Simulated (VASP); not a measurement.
Set up this calculation in VASP 6.6.1, as the native input.

- Task: dielectric tensor
- Functional: r2SCAN
- Potentials or basis: VASP PAW PBE potentials, release 64 (Cd, S)
- Cutoff: 520 eV
- k mesh: 6 × 6 × 6
- Occupations: gaussian, width 0.01 eV
- Spin: no spin polarisation
- Dipole correction: no
- Further INCAR settings: ALGO = Normal; EDIFF = 1e-08

The structure of CdS lies in POSCAR:

```
CdS
1.0
    0.0000000000      2.9392148430      2.8510383978
    2.9392148430      0.0000000000      2.8510383978
    2.9392148430      2.9392148430      0.0000000000
Cd S
1 1
Direct
    0.0000000000      0.0000000000      0.0000000000
    0.2500000000      0.2500000000      0.2500000000
```

This cell differs from its parent crystal: uniaxial z strain -3.0%.

These files were run (other wordings do the same):

INCAR

```
PREC = Accurate
ENCUT = 520
EDIFF = 1E-8
ISMEAR = 0
SIGMA = 0.01
LREAL = False
LASPH = True
NELM = 60
ALGO = Normal
ISIF = 2
LWAVE = False
LCHARG = False
METAGGA = R2SCAN
LMIXTAU = True
LCALCEPS = True
```

KPOINTS

```
Automatic mesh
0
Gamma
  6 6 6
```

Potentials or basis: VASP PAW PBE potentials, release 64 (Cd, S).

Run with:

```sh
$ cat potpaw_PBE.64/Cd/POTCAR potpaw_PBE.64/S/POTCAR > POTCAR
$ mpirun -np 1 vasp_std > vasp.out
```

Results of the run:

```
Band gap on the k mesh                  : 1.55 eV
Electronic dielectric tensor (diagonal) : 5.41, 5.41, 5.32
Born charges (mean of the diagonal)     : Cd +2.15; S -2.15 e
```

Caveat: the cell differs from its parent crystal (uniaxial z strain -3.0%).

It took 61 min on 1 thread of AMD EPYC 7R13 Processor (Zen 3), on a shared host, peak memory 0.39 GiB.

A second look at the settings:

There is a warning in the output of the VASP run above:

```
One or more components of EFIELD_PEAD are too large for comfort. In
all probability, you are too near to the onset of Zener tunneling.
Possible SOLUTIONS:
) Choose a smaller electric field.
) Use a less dense grid of k-points.
```

The finite field is too strong for this gap and k mesh. Near the onset of Zener tunnelling the polarised state is no longer stable, and the response needn't be linear. A weaker field also needs a tight EDIFF, as the signal shrinks with it.

So the calculation was run again with this line in the INCAR, and nothing else changed:

```
EFIELD_PEAD = 0.002 0.002 0.002
```

The warning no longer appears.

|  | first run | second run |
| --- | --- | --- |
| electronic dielectric constant, mean of the diagonal | 5.38 | 5.36 |
| largest Born charge in size, mean of the diagonal (e) | 2.15 | 2.25 |

With the change the largest Born charge rises by 0.10 e. The weaker field's signal is nearer the noise of the electronic convergence, so the difference is a guide to the uncertainty rather than a correction.

Both runs used VASP 6.6.1, the later one in a build with local bug fixes that don't change this comparison. The second took 11 min on one core of an Intel Xeon 6975P-C, on a shared host.
